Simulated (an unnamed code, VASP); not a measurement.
# SiTe2 in two plane-wave programs, part 2 of 2

Wanted: the spread between two codes on one cell, functional and k mesh. The cell is taken from a series of runs on this material, whose earlier steps may have relaxed, scaled, displaced or heated it; both programs get it as it stands.

VASP 6.6.1 and the unnamed code.

So far: The starting structure; VASP: zone-centre phonons, PBEsol.

## 3. The unnamed code: zone-centre phonons, PBEsol

Level of this step: the unnamed code beside VASP: Kohn-Sham DFT, plane waves, PBEsol (unnamed code).

The unnamed code runs on its PAW soft_1 files.

The same cell, functional, mesh and smearing now go to the unnamed code, which takes its cutoff from its data sets.

Input file input.yaml:

```yaml
crystal:
  lattice:
    - [3.7396058904, 0.0, 0.0]
    - [-1.8698029452, 3.3033655753, 0.0]
    - [0.0, 0.0, 30.424]
  atoms:
    - { symbol: Si, position: [0.0, 0.0, 0.328687878] }
    - { symbol: Te, position: [0.332102723, 0.6642054461, 0.3815069891] }
    - { symbol: Te, position: [0.667897277, 0.3357945539, 0.2758687669] }
  periodic: [true, true, false]
kpoints:
  mp_grid: { grid: [15, 15, 1] }
hamiltonian:
  xc: pbesol
  pseudopotentials: { kind: paw, paw: { folder: soft_1 }, xc_functional: pbe }
scf:
  occupations: { method: methfessel_paxton, width: 0.2 }
output:
  eigenvalues: true
phonons:
  method: dfpt
```

Run with:

```
dft run input.yaml --threads 8 --pin off --max-ram 16384MiB --backend cpu --events-out ev --progress --plain --runs-dir out
```

Numbers of over 12 decimals in the logs are rounded to 6 here.

The log of the run:

```text
Warning: crystal.symmetry: narrowed to the stabiliser of the run's FFT grids — unitary ops 4 → 2. A phonons.method: dfpt run fills in the rows of the dynamical matrix that it does not solve by its symmetry operations, which is exact only for operations that map its FFT grids onto themselves: filled in by any other, the frequencies could depend on the order in which like atoms are typed, or, by more than the grids' own error, on where the crystal sits among the grids' points. Excluded: 2 operations. The run can therefore solve more perturbations, solve them on more k-points, or both, and cost more. [rest of the remark cut]
Engine: dft, aarch64-unknown-linux-gnu
Pseudopotentials: kind: paw
Pseudopotential: Si, paw, valence charge 4, recommended cutoff 420 eV (normal), soft_1/Si.paw
Pseudopotential: Te, paw, valence charge 16, recommended cutoff 420 eV (normal), soft_1/Te.paw
Functional definition: PBEsol
  exchange = pbesol_x
  correlation = pbesol_c
Crystal: 3 atoms, lattice volume = 375.836 Å³
Basis set: ecut = 420 eV, 7373 PW (Γ), exchange–correlation on 54×54×432 points (8 copies of the dense FFT grid, shifted against one another)
Bands: 22, of which v1, the nominal top of the filled ones, is band 18 counted from 1 (17 counted from 0)
Symmetry: 4 space group operations
k-points: 64 of 225 (irreducible under 2 space group operations, time reversal used)
Non-local potential: Si, projectors of the file, l = 0: 2, l = 1: 2, l = 2: 1
Non-local potential: Te, projectors of the file, l = 0: 2, l = 1: 2, l = 2: 2, l = 3: 1
PAW form: soft (Blöchl's): semilocal exchange-correlation on the pseudo side does not see the compensation charge
PAW frozen core: Si, regenerated for the run's functional, and the local potential with it (the file was generated under x = pbe(κ = 0.804, μ = 0.219515), c = pbe(β = 0.066725))
PAW frozen core: Te, regenerated for the run's functional, and the local potential with it (the file was generated under x = pbe(κ = 0.804, μ = 0.219515), c = pbe(β = 0.066725))
PAW one-centre angular grid: Si, 110 points (default); XC on 64 Gauss nodes
PAW one-centre angular grid: Te, 590 points (default); XC on 64 Gauss nodes
Initial density: superposition of atomic densities (neutral atoms: chi_scale 0, normalization atom)
Initial wavefunctions: pseudopotential atomic-orbital guess
Functional: x = pbesol(κ = 0.804, μ = 0.123457), c = pbesol(β = 0.046)
iter 1 solved again at ethr=1.46e-3 eV; its pass at ethr=3.10e-3 eV (dr2=5.27e-1 eV) is discarded
SCF iter   1: F=—  HF=-14424.669696 eV  |F-HF|=—  |Δ(HF+E_count)|=         —  Δρ=9.67e-3  dr2=5.37e-1  ethr=1.46e-3  ⟨swp⟩=1.6  Hψ=14013  notcnv=0
preconditioner: auto → LDOS  [metal: Δε(μ)=0.054 eV  Ē_g=8.521 eV  σ=0.200 eV  W_gap=0.23  n_scr=16 (ndim 8)  ℏωp=7.7 eV  f_vac=0.747  D(μ)=1.41/eV (n_scr^D=6)  β→1.0]
SCF iter   2: F=—  HF=-14424.593897 eV  |F-HF|=—  |Δ(HF+E_count)|=   7.58e-2  S|Δr|=    0.00e0  Δρ=3.58e-3  dr2=1.78e-1  ethr=1.46e-3  ⟨swp⟩=4.8  Hψ=3774  notcnv=0
SCF iter   3: F=—  HF=-14424.564556 eV  |F-HF|=—  |Δ(HF+E_count)|=   2.93e-2  S|Δr|=    0.00e0  Δρ=1.66e-3  dr2=2.39e-2  ethr=4.95e-4  ⟨swp⟩=3.7  Hψ=3991  notcnv=0
SCF iter   4: F=—  HF=-14424.559222 eV  |F-HF|=—  |Δ(HF+E_count)|=   5.33e-3  S|Δr|=    0.00e0  Δρ=2.68e-4  dr2=7.79e-4  ethr=6.65e-5  ⟨swp⟩=3.7  Hψ=3085  notcnv=0
SCF iter   5: F=—  HF=-14424.559105 eV  |F-HF|=—  |Δ(HF+E_count)|=   1.17e-4  S|Δr|=    0.00e0  Δρ=6.85e-5  dr2=3.18e-5  ethr=2.16e-6  ⟨swp⟩=3.8  Hψ=3163  notcnv=0
SCF iter   6: F=—  HF=-14424.559100 eV  |F-HF|=—  |Δ(HF+E_count)|=   4.85e-6  S|Δr|=    0.00e0  Δρ=1.22e-5  dr2=5.24e-7  ethr=8.84e-8  ⟨swp⟩=3.9  Hψ=3626  notcnv=0
SCF iter   7: F=—  HF=-14424.559143 eV  |F-HF|=—  |Δ(HF+E_count)|=   4.31e-5  S|Δr|=    0.00e0  Δρ=3.04e-6  dr2=3.50e-8  ethr=1.46e-9  ⟨swp⟩=3.1  Hψ=2937  notcnv=0
SCF iter   8: F=—  HF=-14424.559143 eV  |F-HF|=—  |Δ(HF+E_count)|=   4.95e-8  S|Δr|=    0.00e0  Δρ=7.49e-7  dr2=2.37e-9  ethr=9.73e-11  ⟨swp⟩=3.1  Hψ=3193  notcnv=0
SCF iter   9: F=—  HF=-14424.559143 eV  |F-HF|=—  |Δ(HF+E_count)|=   9.17e-9  S|Δr|=    0.00e0  Δρ=2.10e-7  dr2=1.57e-10  ethr=6.59e-12  ⟨swp⟩=3.4  Hψ=3321  notcnv=0
SCF iter  10: F=-14424.559143 eV  HF=-14424.559143 eV  |F-HF|=5.38e-10  |Δ(HF+E_count)|=   1.68e-9  S|Δr|=    0.00e0  Δρ=4.82e-8  dr2=9.29e-12  ethr=1.00e-12  ⟨swp⟩=13.2  Hψ=12690  notcnv=0
SCF 1 converged in 10 iterations: F = -14424.559143 eV  dr2 = 9.29e-12
  greatest PAW one-centre occupation: 0.998 electrons in one spin orbital (limit 2), on the Te atom at site 2 (counted from 0), in its partial waves of l = 2
DFPT response loops at Γ: preconditioner auto → none (partly filled bands, converged f_vac=0.752); β = 0.50; Broyden in place of MSR1
SCF converged after 10 iterations
Stability not checked: this state was not tested for a lower state beside it, because cold or Methfessel-Paxton smearing, or corrected tetrahedra, fill the levels in a way that the test cannot read (fill_not_monotonic; see scf.lower_state_search)
Free energy (F): -14424.559143 eV
Harris-Foulkes:  -14424.559143 eV  (|F-HF|=5.38e-10)
Internal energy: -14424.559790 eV  (E = F + TS)
E sigma→0 (E₀):  -14424.559305 eV
Entropy (-TS):   0.000647 eV (0.216 meV/atom)
Fermi energy:    -4.953873 eV
--- Per-component energies (eV) ---
  E_band       = -992.011819
  E_kinetic    = 386.574900
  E_local      = -57997.470642  (includes V_loc(G=0)·N_el)
  E_nonlocal   = 157.913714
  E_hartree    = 28753.173787
  E_xc         = -299.099289
  E_vxc        = -251.776050  (∫ρ·V_xc dr)
  E_paw        = -9684.334894  (= ΣΔE_a)
  E_vpaw       = -793.601406  (= ΣTr[D̂ρ^β])
  E_aug_tail   = 0.000213  (compensation charges beyond the density's cutoff)
  E_ewald      = 24257.901238
  E_core_change = 0.781183  (= ΣΔE_core)
  E_smearing   = 0.000647  (= −TS)
  E_closure    = 0.000000  (closes the sum)
  Σ components = -14424.559143   (vs F -14424.559143, Δ=0.00e0)
--- Band table (eV; the first three rows and the last of 64) ---
  k-point 0: bands = [... 14 lower, -5.5882, -5.4201, -4.9959, -4.8478, -3.5538, -1.9437 (-1.9437°), -1.6203, -1.5612]
  k-point 1: bands = [... 14 lower, -6.2774, -5.6816, -5.2494, -4.7076, -3.1395, -1.8497 (-1.8497°), -1.4977, -1.4931]
  k-point 2: bands = [... 14 lower, -6.6921, -6.1276, -5.9741, -4.6174, -2.9399, -1.8569, -1.2698, -0.7705]
  k-point 63: bands = [... 14 lower, -8.8345, -7.9185, -6.9223, -5.7589, -3.7902, -1.8726, -0.5311, 0.0440]
  ° read free of the cell's end (the report's vacuum.weakly_bound_levels)
--- Phonons (Γ-DFPT): 9 representative perturbations + reference, on 64 of 225 k-points (Σ response iterations 33) ---
  ASR residual: 3.589e-5 → 0.000e0 eV/Å²; symmetrization residual: 1.040e-5 eV/Å²
  The last average, over the group as it would stand without the narrowing to the FFT grids, took up to 1.690e-6 eV/Å² of the zone centre's force constants
  ASR residual per site (eV/Å²): 3.59e-5 1.66e-5 1.80e-5
  Γ frequencies (cm⁻¹): 0.00 0.00 0.00 79.56 82.52 146.24 199.52 207.74 305.66
  non-analytic LO–TO correction: not included (Born effective charges unavailable; polar crystals: no LO–TO splitting at Γ)
```

Wall time 66 s (8 threads of Arm Neoverse V2, shared host); peak memory 2.1 GiB.

## 4. Side by side

Known differences besides the potentials themselves: the unnamed code cuts the interaction across the vacuum, VASP repeats the sheet with a dipole correction (LDIPOL); the data sets hold 36 valence electrons in the unnamed code (on its PAW soft_1 files) and 16 in VASP; the cutoff is 420 eV in the unnamed code and 500 eV in VASP; the unnamed code makes its cores anew for this functional, VASP keeps those of its PBE data sets. Total energies have different zeros and are not compared.

Compared:

| quantity | unnamed code | VASP | difference |
| --- | --- | --- | --- |
| frequency 1 of the sorted lists (cm⁻¹) | 0.0 | -88.1 | +88.1 |

That frequency is where the two lists differ most. Here are all the zone-centre modes by rising frequency (cm⁻¹; imaginary ones negative). Three are rigid translations and should lie at zero:

| program | modes |
| --- | --- |
| unnamed code | 0.0, 0.0, 0.0, 79.6, 82.5, 146.2, 199.5, 207.7, 305.7 |
| VASP | -88.1, -0.1, 0.0, 80.3, 83.4, 147.0, 202.8, 210.9, 279.3 |

Not compared: the zone-centre modes one by one (VASP has an acoustic mode far from zero). Where the cell holds vacuum, a pressure given here is an average over it and none of the material.

## 5. What came out

* difference in frequency 1 of the sorted lists (zone-centre phonons, PBEsol): 88 cm⁻¹

In words: The difference in frequency 1 of the sorted lists is 88 cm⁻¹ (zone-centre phonons, PBEsol). The data sets hold unlike numbers of valence electrons (36 in the unnamed code and 16 in VASP), so part of the differences may come from the potentials. What causes the difference of the zone-centre phonons, PBEsol pair stays open here. 1 further pair of this series is not shown here. Such differences can come from data sets, numerical settings and the points named under the comparisons, not from the functional's error against experiment.

## Going back: the dipole correction in a response run

The run discussed here is from an earlier part, so its input isn't shown above.

The input of VASP's phonon run of SiTe2 at PBEsol combines linear response (IBRION = 8) with the dipole correction (LDIPOL). VASP doesn't warn of that, but in this version the combination can spoil the modes that move atoms along the normal. The modes show it: a free slab can be moved in any direction at no cost, so three of them must be zero, yet only two lie within 10 cm⁻¹ of zero.

The rerun leaves the dipole correction out. Changes to INCAR:

```diff
-LDIPOL = .TRUE.
-IDIPOL = 3
-DIPOL = 0.5 0.5 0.329
-LVHAR = .TRUE.
-KPAR = 2
+KPAR = 16
```

KPAR shares the k points among the ranks. The runs of the test:

| run | LDIPOL |
| --- | --- |
| first run | on |
| rerun | off |
| finite displacements | on |

The modes in cm⁻¹, with imaginary ones negative and each column sorted, so that a row need not be the same vibration throughout:

| no. | first run | rerun | finite displacements | unnamed code, unchanged |
| --- | --- | --- | --- | --- |
| 1 | -88.1 | -0.2 | -0.1 | 0.0 |
| 2 | -0.1 | 0.0 | 0.0 | 0.0 |
| 3 | 0.0 | 0.0 | 0.0 | 0.0 |
| 4 | 80.3 | 80.3 | 80.3 | 79.6 |
| 5 | 83.4 | 83.4 | 83.3 | 82.5 |
| 6 | 147.0 | 147.0 | 147.0 | 146.2 |
| 7 | 202.8 | 202.9 | 202.8 | 199.5 |
| 8 | 210.9 | 210.9 | 210.9 | 207.7 |
| 9 | 279.3 | 308.1 | 308.2 | 305.7 |

Finite displacements (IBRION = 6) are an independent check, and do work with the dipole correction. Row by row, the rerun and that check differ by at most 0.2 cm⁻¹. The first run was on 2 MPI ranks of AMD EPYC 9R45 (Zen 5), shared host. The new runs used another build of VASP 6.6.1, on 16 MPI ranks of AMD EPYC (Zen 4) in a virtual machine, shared host.

Row by row, the first run and the rerun differ most at no. 1 (-88.1 against -0.2 cm⁻¹) and no. 9 (279.3 against 308.1 cm⁻¹). Row by row, the rerun and the unnamed code differ by at most 3.4 cm⁻¹. These values supersede the first ones. Other numbers and conclusions above still rest on the first settings, and may be off too.

[Lines on the potential files, build, host, timing and source positions are cut from VASP's logs without a mark.]

[Logs are printed without paths, hosts, clocks, repeated set-up lines and the standing remarks that a program may print on its own settings, such as how far it seeks lower states.]

[Hosts, paths, dates, database ids (printed as entryN), source tags and the programs' standing remarks are cut or masked in the printed files.]

[VASP runs that did not converge can be left out without a line of their own.]
